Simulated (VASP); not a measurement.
# Vacuum and the quasiparticle gap of a sheet of Te2Pt, part 4 of 5

Wanted: the quasiparticle gap of a sheet of Te2Pt, and how far the repeats disturb it.

VASP 6.6.1, plane waves and PAW; the level of theory is named at each step.

So far, quasiparticle gap on the mesh (eV): step 5 (G0W0, box 11 Å, bands in the sums 320) 1.18. Also gap on the k-mesh (eV): step 4 (empty bands, box 11 Å) 0.689; step 6 (ground state with more vacuum, box 12.5 Å, height 12.5) 0.693.

**8. G0W0, box 12.5 Å, bands in the sums 360, height 12.5**

This step: G0W0 on PBE; plane waves and PAW (Pt_GW, Te_GW) (VASP 6.6.1).

G0W0 in the taller cell, at the same response cutoff, frequencies and mesh.

Contents of INCAR:

```
SYSTEM = Te2Pt
PREC = Accurate
ENCUT = 300
ISMEAR = 0
SIGMA = 0.01
LREAL = .FALSE.
GGA = PE
NBANDS = 360
LASPH = .TRUE.
ALGO = EVGW0
NELMGW = 1
ENCUTGW = 90
NOMEGA = 48
PRECFOCK = Fast
NBANDSGW = 24
LWAVE = .FALSE.
LCHARG = .FALSE.
```

Contents of POSCAR:

```
Te2Pt
1.0
    4.1385417200      0.0000000000      0.0000000000
   -2.0692708600      3.5840822641      0.0000000000
    0.0000000000      0.0000000000     12.5000000000
Pt Te
1 2
Direct
    0.0000000000      0.0000000000      0.5000000000
    0.3333333333      0.6666666667      0.6061702465
    0.6666666667      0.3333333333      0.3938297535
```

Contents of KPOINTS:

```
Automatic mesh
0
Gamma
9 9 1
0 0 0
```

The projector-augmented-wave data sets are Pt_GW and Te_GW (PBE family, release 64).

Run with:

```console
$ mpirun -np 8 vasp_std
```

Output:

```text
[banner, memory and clock lines left out]
running    8 mpi-ranks, on    1 nodes
[...]
[... a notice as in an earlier step ...]

 [... a notice as in an earlier step ...]

 LDA part: xc-table for (Slater+PW92), standard interpolation
 found WAVECAR, reading the header
 POSCAR, INCAR and KPOINTS ok, starting setup
[...]
reading WAVECAR
 the WAVECAR file was read successfully
 initial charge from wavefunction
 available memory per node:     32.44 GB, setting MAXMEM to     33215

 The Fermi energy was updated, please check that it is located mid-gap
 values below the HOMO (VB) or above the LUMO (CB) will cause erroneous energies
 E-fermi :   0.6178

 calculate exact exchange contribution
 the WAVEDER file was read successfully
energies w=
    0.000    0.000    0.289    0.000    0.577    0.000    0.862    0.000
    1.145    0.000    1.423    0.000    1.696    0.000    1.965    0.000
    2.228    0.000    2.487    0.000    2.741    0.000    2.990    0.000
[...]
total number of BLAS operations      11744.81 Gflops
NQ=   8    0.3333    0.1111    0.0000,
|.........|.........|.........|.........|.........|.........|.........|.........
[... 15 lines left out ...]
|.........|.........|.........|.........|.........|.........|.........|.........
 performed      19881000 updates of chi_q(r,r)
 total number of BLAS operations      20717.69 Gflops
 resolving degeneracies of screened two electron integrals

 calculate QP shifts <psi_nk| G(iteration)W_0 |psi_nk>: iteration 1
 entering main loop
```

It took 3.1 min on 8 MPI ranks of AMD EPYC 9R45, shared host; peak memory 3.6 GiB.

OUTCAR, selected parts (step 8):

```text
 QP shifts <psi_nk| G(iteration)W_0 |psi_nk>: iteration 1
 for sc-GW calculations column KS-energies equals QP-energies in previous step
 and V_xc(KS)=  KS-energies - (<T + V_ion + V_H > + <T+V_H+V_ion>^1  + <V_x>^1)
 k-point   1 :       0.0000    0.0000    0.0000
  band No.  KS-energies  QP-energies   sigma(KS)   V_xc(KS)     V^pw_x(r,r')   Z            occupation Imag(sigma)
    ...
      8      -1.3877      -1.7187     -12.3184     -11.8281     -15.4176       0.6752       2.0000       0.1821
      9      -0.1912      -0.5299      -9.9985      -9.5082     -10.7638       0.6906       2.0000       0.1087
     10       0.1045      -0.2015     -11.4879     -11.0639     -12.0060       0.7218       2.0000       0.0796
     11       0.1045      -0.2015     -11.4879     -11.0639     -12.0060       0.7218       2.0000       0.0796
     12       2.4182       2.6712     -11.2412     -11.6023      -8.5108       0.7006       0.0000      -0.0710
     13       2.4182       2.6712     -11.2412     -11.6023      -8.5108       0.7006       0.0000      -0.0710
     14       3.8689       3.9310      -5.0352      -5.1130      -2.3677       0.7993       0.0000      -0.0769
     15       4.3572       4.4007      -8.0940      -8.1511      -4.3567       0.7615       0.0000      -0.0893
    ...

[... 1 part as in an earlier step ...]

[... 2 further parts left out ...]
[key lines of the parts left out:]
E-fermi :   0.6178
```

The gap is now 1.200 eV, +23 meV against the lowest cell. Of the change against the lowest cell, +4 meV is already in the starting gap. The sheet keeps a typed, unrelaxed lattice constant, and the Coulomb interaction between its repeats isn't cut. Spin-orbit coupling is left out.

**9. Ground state with more vacuum, box 14 Å, height 14**

This step: PBE; plane waves and PAW (Pt_GW, Te_GW) (VASP 6.6.1).

The cell is made 14 Å high around the same sheet, and the chain is run again; the band count grows with the volume, so that the sums reach the same energy.

Contents of INCAR:

```
SYSTEM = Te2Pt
PREC = Accurate
ENCUT = 300
EDIFF = 1E-08
NELM = 100
ISMEAR = 0
SIGMA = 0.01
LREAL = .FALSE.
ALGO = Normal
GGA = PE
NBANDS = 17
LASPH = .TRUE.
LORBIT = 11
LWAVE = .TRUE.
LCHARG = .FALSE.
KPAR = 8
```

Contents of POSCAR:

```
Te2Pt
1.0
    4.1385417200      0.0000000000      0.0000000000
   -2.0692708600      3.5840822641      0.0000000000
    0.0000000000      0.0000000000     14.0000000000
Pt Te
1 2
Direct
    0.0000000000      0.0000000000      0.5000000000
    0.3333333333      0.6666666667      0.5947948630
    0.6666666667      0.3333333333      0.4052051370
```

KPOINTS is that of step 8.

Run with:

```console
$ mpirun -np 8 vasp_std
```

Output:

```text
[... set-up lines as in an earlier step ...]
 entering main loop
       N       E                     dE             d eps       ncg     rms          rms(c)
DAV:   1     0.109765372385E+03    0.10977E+03   -0.59291E+03   614   0.689E+02
DAV:   2    -0.141151669018E+01   -0.11118E+03   -0.10724E+03   640   0.171E+02
DAV:   3    -0.133528460299E+02   -0.11941E+02   -0.11765E+02   600   0.573E+01
DAV:   4    -0.139387437650E+02   -0.58590E+00   -0.58391E+00   648   0.162E+01
[...]
DAV:  19    -0.134598459484E+02   -0.19323E-06   -0.16496E-08   479   0.106E-03    0.600E-05
DAV:  20    -0.134598460303E+02   -0.81908E-07   -0.11380E-08   408   0.765E-04    0.534E-05
DAV:  21    -0.134598460286E+02    0.17724E-08   -0.13958E-09   456   0.477E-04
   1 F= -.13459846E+02 E0= -.13459846E+02  d E =-.139288E-42
 writing wavefunctions
```

Wall time 6.4 s (8 MPI ranks); peak memory 1.7 GiB.

OUTCAR, selected parts (step 9):

```text
  Total       -2.1194716     -2.1194716      0.0120625      0.0000000      0.0000000      0.0000000
  in kB      -16.3525261    -16.3525261      0.0930666      0.0000000      0.0000000      0.0000000
  external PRESSURE =     -10.8706618 kB  Pullay stress =       0.0000000 kB

 POSITION                                       TOTAL-FORCE (eV/Angst)
 -----------------------------------------------------------------------------------
      0.00000      0.00000      7.00000         0.000000      0.000000     -0.000000
     -0.00000      2.38939      8.32713        -0.000000      0.000000      0.020212
      2.06927      1.19469      5.67287         0.000000     -0.000000     -0.020212
 -----------------------------------------------------------------------------------
    total drift:                                0.000000      0.000000      0.000000

  FREE ENERGIE OF THE ION-ELECTRON SYSTEM (eV)
  ---------------------------------------------------
  free  energy   TOTEN  =       -13.4598460286 eV

  energy  without entropy=      -13.4598460286  energy(sigma->0) =      -13.45984603

[... 1 part as in an earlier step ...]

[... 2 further parts left out ...]
[key lines of the parts left out:]
E-fermi :  -0.1856
```

**10. Empty bands, box 14 Å, height 14**

The empty bands are made again, for the run that follows.

Contents of INCAR:

```
SYSTEM = Te2Pt
PREC = Accurate
ENCUT = 300
ISMEAR = 0
SIGMA = 0.01
LREAL = .FALSE.
GGA = PE
NBANDS = 408
LASPH = .TRUE.
ALGO = Exact
NELM = 1
LWAVE = .TRUE.
LCHARG = .FALSE.
LOPTICS = .TRUE.
NEDOS = 1000
CSHIFT = 0.1
```

POSCAR is that of step 9.

KPOINTS is that of step 9.

Run with:

```console
$ mpirun -np 8 vasp_std
```

Output:

```text
[banner, memory and clock lines left out]
running    8 mpi-ranks, on    1 nodes
[...]
[... a notice as in an earlier step ...]

 LDA part: xc-table for (Slater+PW92), standard interpolation
 found WAVECAR, reading the header
  number of bands has changed, file:    17 present:   408
  trying to continue reading WAVECAR, but it might fail
 POSCAR, INCAR and KPOINTS ok, starting setup
[...]
reading WAVECAR
 random initialization beyond band           17
 the WAVECAR file was read successfully
 initial charge from wavefunction
 entering main loop
[... 3 lines left out ...]
 writing wavefunctions
 optical routines
 imaginary and real dielectric function
 recalculating local potential from charge density
 direction            1
 direction            2
 direction            3
```

Wall time 35 s (8 MPI ranks); peak memory 2.8 GiB; 4.6 min of CPU time.

Parts of OUTCAR (step 10):

```text
  Total       -2.1191703     -2.1191703      0.0125318      0.0000000      0.0000000      0.0000000
  in kB      -16.3502010    -16.3502010      0.0966876      0.0000000      0.0000000      0.0000000
  external PRESSURE =     -10.8679048 kB  Pullay stress =       0.0000000 kB

 POSITION                                       TOTAL-FORCE (eV/Angst)
 -----------------------------------------------------------------------------------
      0.00000      0.00000      7.00000         0.000000      0.000000      0.000000
     -0.00000      2.38939      8.32713        -0.000000     -0.000000      0.020197
      2.06927      1.19469      5.67287        -0.000000      0.000000     -0.020197
 -----------------------------------------------------------------------------------
    total drift:                                0.000000      0.000000      0.000000

  FREE ENERGIE OF THE ION-ELECTRON SYSTEM (eV)
  ---------------------------------------------------
  free  energy   TOTEN  =       -13.4598460281 eV

  energy  without entropy=      -13.4598460281  energy(sigma->0) =      -13.45984603

[... 1 part as in an earlier step ...]

[... 2 further parts left out ...]
[key lines of the parts left out:]
E-fermi :  -0.1846
```

WAVECAR now holds 408 bands for 22 electrons.

**11. G0W0, box 14 Å, bands in the sums 408, height 14**

This step: G0W0 on PBE; plane waves and PAW (Pt_GW, Te_GW) (VASP 6.6.1).

Contents of INCAR:

```
SYSTEM = Te2Pt
PREC = Accurate
ENCUT = 300
ISMEAR = 0
SIGMA = 0.01
LREAL = .FALSE.
GGA = PE
NBANDS = 408
LASPH = .TRUE.
ALGO = EVGW0
NELMGW = 1
ENCUTGW = 90
NOMEGA = 48
PRECFOCK = Fast
NBANDSGW = 24
LWAVE = .FALSE.
LCHARG = .FALSE.
```

POSCAR is that of step 10.

KPOINTS is that of step 10.

Run with:

```console
$ mpirun -np 8 vasp_std
```

Output:

```text
[banner, memory and clock lines left out]
running    8 mpi-ranks, on    1 nodes
[...]
[... a notice as in an earlier step ...]

 [... a notice as in an earlier step ...]

 LDA part: xc-table for (Slater+PW92), standard interpolation
 found WAVECAR, reading the header
 POSCAR, INCAR and KPOINTS ok, starting setup
[...]
reading WAVECAR
 the WAVECAR file was read successfully
 initial charge from wavefunction
 available memory per node:     32.20 GB, setting MAXMEM to     32969

 The Fermi energy was updated, please check that it is located mid-gap
 values below the HOMO (VB) or above the LUMO (CB) will cause erroneous energies
 E-fermi :   0.0659

 calculate exact exchange contribution
 the WAVEDER file was read successfully
energies w=
    0.000    0.000    0.305    0.000    0.608    0.000    0.909    0.000
    1.207    0.000    1.500    0.000    1.788    0.000    2.071    0.000
    2.349    0.000    2.621    0.000    2.889    0.000    3.153    0.000
[...]
total number of BLAS operations      16660.27 Gflops
NQ=   8    0.3333    0.1111    0.0000,
|.........|.........|.........|.........|.........|.........|.........|.........
[... 15 lines left out ...]
|.........|.........|.........|.........|.........|.........|.........|.........
 performed      22565000 updates of chi_q(r,r)
 total number of BLAS operations      29212.30 Gflops
 resolving degeneracies of screened two electron integrals

 calculate QP shifts <psi_nk| G(iteration)W_0 |psi_nk>: iteration 1
 entering main loop
```

It took 3.9 min on 8 MPI ranks; peak memory 4.2 GiB.

OUTCAR, selected parts (step 11):

```text
 QP shifts <psi_nk| G(iteration)W_0 |psi_nk>: iteration 1
 for sc-GW calculations column KS-energies equals QP-energies in previous step
 and V_xc(KS)=  KS-energies - (<T + V_ion + V_H > + <T+V_H+V_ion>^1  + <V_x>^1)
 k-point   1 :       0.0000    0.0000    0.0000
  band No.  KS-energies  QP-energies   sigma(KS)   V_xc(KS)     V^pw_x(r,r')   Z            occupation Imag(sigma)
    ...
      8      -1.9386      -2.2657     -12.3194     -11.8297     -15.4153       0.6680       2.0000       0.0988
      9      -0.7438      -1.0863      -9.9964      -9.4985     -10.7516       0.6878       2.0000       0.0753
     10      -0.4467      -0.7579     -11.4965     -11.0639     -12.0254       0.7194       2.0000       0.0390
     11      -0.4467      -0.7579     -11.4965     -11.0639     -12.0254       0.7194       2.0000       0.0390
     12       1.8670       2.1278     -11.2286     -11.6023      -8.4979       0.6978       0.0000      -0.1280
     13       1.8670       2.1278     -11.2286     -11.6023      -8.4979       0.6978       0.0000      -0.1280
     14       3.3832       3.4824      -5.2262      -5.3505      -2.5260       0.7983       0.0000      -0.0934
     15       3.7756       3.8135      -7.7208      -7.7704      -4.0943       0.7630       0.0000      -0.1035
    ...

[... 1 part as in an earlier step ...]

[... 2 further parts left out ...]
[key lines of the parts left out:]
E-fermi :   0.0659
```

The gap is now 1.216 eV, +39 meV against the lowest cell. Of the change against the lowest cell, +5 meV is already in the starting gap. The sheet keeps a typed, unrelaxed lattice constant, and the Coulomb interaction between its repeats isn't cut. Spin-orbit coupling is left out.

**12. Ground state with more vacuum, box 18 Å, height 18**

This step: PBE; plane waves and PAW (Pt_GW, Te_GW) (VASP 6.6.1).

The cell is made 18 Å high around the same sheet, and the chain is run again; the band count grows with the volume, so that the sums reach the same energy.

Contents of INCAR:

```
SYSTEM = Te2Pt
PREC = Accurate
ENCUT = 300
EDIFF = 1E-08
NELM = 100
ISMEAR = 0
SIGMA = 0.01
LREAL = .FALSE.
ALGO = Normal
GGA = PE
NBANDS = 17
LASPH = .TRUE.
LORBIT = 11
LWAVE = .TRUE.
LCHARG = .FALSE.
KPAR = 8
```

Contents of POSCAR:

```
Te2Pt
1.0
    4.1385417200      0.0000000000      0.0000000000
   -2.0692708600      3.5840822641      0.0000000000
    0.0000000000      0.0000000000     18.0000000000
Pt Te
1 2
Direct
    0.0000000000      0.0000000000      0.5000000000
    0.3333333333      0.6666666667      0.5737293379
    0.6666666667      0.3333333333      0.4262706621
```

KPOINTS is that of step 11.

Run with:

```console
$ mpirun -np 8 vasp_std
```

Output:

```text
[... set-up lines as in an earlier step ...]
 entering main loop
       N       E                     dE             d eps       ncg     rms          rms(c)
DAV:   1     0.120099106984E+03    0.12010E+03   -0.57027E+03   614   0.668E+02
DAV:   2     0.210139500267E+01   -0.11800E+03   -0.11293E+03   654   0.157E+02
DAV:   3    -0.131589037144E+02   -0.15260E+02   -0.14973E+02   614   0.617E+01
DAV:   4    -0.139350793134E+02   -0.77618E+00   -0.76872E+00   664   0.189E+01
[...]
DAV:  21    -0.134597213730E+02   -0.15999E-06   -0.35435E-09   408   0.372E-04    0.416E-05
DAV:  22    -0.134597214001E+02   -0.27107E-07   -0.86623E-10   456   0.286E-04    0.104E-05
DAV:  23    -0.134597214065E+02   -0.63671E-08   -0.30067E-10   456   0.199E-04
   1 F= -.13459721E+02 E0= -.13459721E+02  d E =-.153112E-21
 writing wavefunctions
```

Elapsed: 8.6 s, on 8 MPI ranks; peak memory 2 GiB; 65 s of CPU time.

Parts of OUTCAR (step 12):

```text
  Total       -2.1195211     -2.1195211      0.0122230      0.0000000     -0.0000000     -0.0000000
  in kB      -12.7189279    -12.7189279      0.0733484      0.0000000     -0.0000000     -0.0000000
  external PRESSURE =      -8.4548358 kB  Pullay stress =       0.0000000 kB

 POSITION                                       TOTAL-FORCE (eV/Angst)
 -----------------------------------------------------------------------------------
      0.00000      0.00000      9.00000        -0.000000      0.000000      0.000000
     -0.00000      2.38939     10.32713         0.000000     -0.000000      0.020131
      2.06927      1.19469      7.67287        -0.000000      0.000000     -0.020131
 -----------------------------------------------------------------------------------
    total drift:                               -0.000000      0.000000      0.000000

  FREE ENERGIE OF THE ION-ELECTRON SYSTEM (eV)
  ---------------------------------------------------
  free  energy   TOTEN  =       -13.4597214065 eV

  energy  without entropy=      -13.4597214065  energy(sigma->0) =      -13.45972141

[... 1 part as in an earlier step ...]

[... 2 further parts left out ...]
[key lines of the parts left out:]
E-fermi :  -1.2348
```

**13. Empty bands, box 18 Å, height 18**

The empty bands are made again, for the run that follows.

Contents of INCAR:

```
SYSTEM = Te2Pt
PREC = Accurate
ENCUT = 300
ISMEAR = 0
SIGMA = 0.01
LREAL = .FALSE.
GGA = PE
NBANDS = 520
LASPH = .TRUE.
ALGO = Exact
NELM = 1
LWAVE = .TRUE.
LCHARG = .FALSE.
LOPTICS = .TRUE.
NEDOS = 1000
CSHIFT = 0.1
```

POSCAR is that of step 12.

KPOINTS is that of step 12.

Run with:

```console
$ mpirun -np 8 vasp_std
```

Output:

```text
[banner, memory and clock lines left out]
running    8 mpi-ranks, on    1 nodes
[...]
[... a notice as in an earlier step ...]

 LDA part: xc-table for (Slater+PW92), standard interpolation
 found WAVECAR, reading the header
  number of bands has changed, file:    17 present:   520
  trying to continue reading WAVECAR, but it might fail
 POSCAR, INCAR and KPOINTS ok, starting setup
[...]
reading WAVECAR
 random initialization beyond band           17
 the WAVECAR file was read successfully
 initial charge from wavefunction
 entering main loop
       N       E                     dE             d eps       ncg     rms          rms(c)
DIA:   1    -0.134597214088E+02   -0.13460E+02    0.00000E+00     0   0.000E+00
   1 F= -.13459721E+02 E0= -.13459721E+02  d E =-.589151E-15
 writing wavefunctions
 optical routines
 imaginary and real dielectric function
 recalculating local potential from charge density
 direction            1
 direction            2
 direction            3
```

The job ended after 72 s (8 MPI ranks; peak memory 4 GiB; 9.5 min of CPU time).

From OUTCAR (step 13):

```text
  Total       -2.1196333     -2.1196333      0.0120538      0.0000000     -0.0000000      0.0000000
  in kB      -12.7196015    -12.7196015      0.0723333      0.0000000     -0.0000000      0.0000000
  external PRESSURE =      -8.4556232 kB  Pullay stress =       0.0000000 kB

 POSITION                                       TOTAL-FORCE (eV/Angst)
 -----------------------------------------------------------------------------------
      0.00000      0.00000      9.00000        -0.000000      0.000000      0.000000
     -0.00000      2.38939     10.32713        -0.000000      0.000000      0.020126
      2.06927      1.19469      7.67287         0.000000     -0.000000     -0.020126
 -----------------------------------------------------------------------------------
    total drift:                               -0.000000      0.000000      0.000000

  FREE ENERGIE OF THE ION-ELECTRON SYSTEM (eV)
  ---------------------------------------------------
  free  energy   TOTEN  =       -13.4597214088 eV

  energy  without entropy=      -13.4597214088  energy(sigma->0) =      -13.45972141

[... 1 part as in an earlier step ...]

[... 2 further parts left out ...]
[key lines of the parts left out:]
E-fermi :  -1.2478
```

WAVECAR now holds 520 bands for 22 electrons.

**Going back to the frequency grid**

One setting of the run of step 11 needs a second look, although the log doesn't warn of it: the frequency grid. NOMEGA = 48 has to cover frequencies up to 111 eV, and near 10 eV its points are 0.58 eV apart. A coarse grid also brings a wide broadening, because the default CSHIFT goes as OMEGAMAX/NOMEGA, and that shifts the quasiparticle levels.

The cure is more frequencies, with the end of the grid's dense part (OMEGAMAX) set by hand. CSHIFT is fixed as well, or the broadening would change with every grid. After a fresh ground state and empty bands, the GW step runs with these changes:

```diff
-NOMEGA = 48
+NOMEGA = 384
+MAXMEM = 1400
+OMEGAMAX = 30
+CSHIFT = 0.2
```

MAXMEM only caps each rank's memory. One finer run alone wouldn't show convergence, so it is part of a series:

| run | NOMEGA | OMEGAMAX (eV) | CSHIFT (eV) | spacing near 10 eV (eV) | gap (eV) | wall time |
| --- | --- | --- | --- | --- | --- | --- |
| first run | 48 | default | default | 0.58 | 1.216 | 3.9 min |
| the same again | 48 | default | default | 0.58 | 1.216 | 4.1 min |
| test | 192 | 30 | 0.4 | 0.28 | 1.229 | 4.8 min |
| test | 192 | 30 | 0.2 | 0.28 | 1.183 | 5 min |
| rerun | 384 | 30 | 0.2 | 0.14 | 1.185 | 7 min |
| test | 384 | 30 | 0.1 | 0.14 | 1.173 | 6.4 min |

Doubling the grid from 192 to 384 points moves the gap by 2 meV. Halving the broadening from 0.4 to 0.2 eV moves it by 46 meV, and halving it again by 12 meV. So the frequency integration is now good to about 0.03 eV. The first run was on 8 MPI ranks of AMD EPYC 9R45 (Zen 5), shared host. The new runs used another build of VASP 6.6.1, on 12 MPI ranks of AMD EPYC (Zen 5) in a virtual machine, shared host.

Each of these GW runs was repeated in this way:

| run | first gap (eV) | rerun (eV) | change (eV) | NOMEGA | last doubling (eV) | wall time, on various hosts |
| --- | --- | --- | --- | --- | --- | --- |
| G0W0 on PBE, 320 bands, third cell vector 11.000 Å | 1.177 | 1.146 | -0.031 | 48 → 384 | +0.001 | 2.5 min (8 ranks) → 6.6 min (8 ranks) |
| G0W0 on PBE, 360 bands, third cell vector 12.500 Å (step 8) | 1.200 | 1.170 | -0.030 | 48 → 384 | +0.002 | 3.1 min (8 ranks) → 5.5 min (8 ranks) |
| G0W0 on PBE, 408 bands, third cell vector 14.000 Å (step 11) | 1.216 | 1.185 | -0.031 | 48 → 384 | +0.002 | 3.9 min (8 ranks) → 7 min (12 ranks) |

The coarse grids put every gap about 0.03 eV too high. The reruns' values replace them. Differences between these gaps change by up to 0.001 eV. Any other number above that rests on the quasiparticle levels is still that of the coarse grid. Convergence in the bands, the response cutoff and the k mesh is a separate matter, which this test doesn't settle.

[end of part 4 of 5]

[Lines on the potential files, build, host, timing and source positions are cut from VASP's logs without a mark.]

[Logs are printed without paths, hosts, clocks, repeated set-up lines and the standing remarks that a program may print on its own settings, such as how far it seeks lower states.]

[Hosts, paths, dates, database ids (printed as entryN), source tags and the programs' standing remarks are cut or masked in the printed files.]

[Pressures printed for these runs are not shown converged in the cutoff: they can be off by several GPa and have the wrong sign.]

[In band tables of VASP the shares of atoms and orbitals are scaled to a sum of 1 inside the atoms' spheres.]
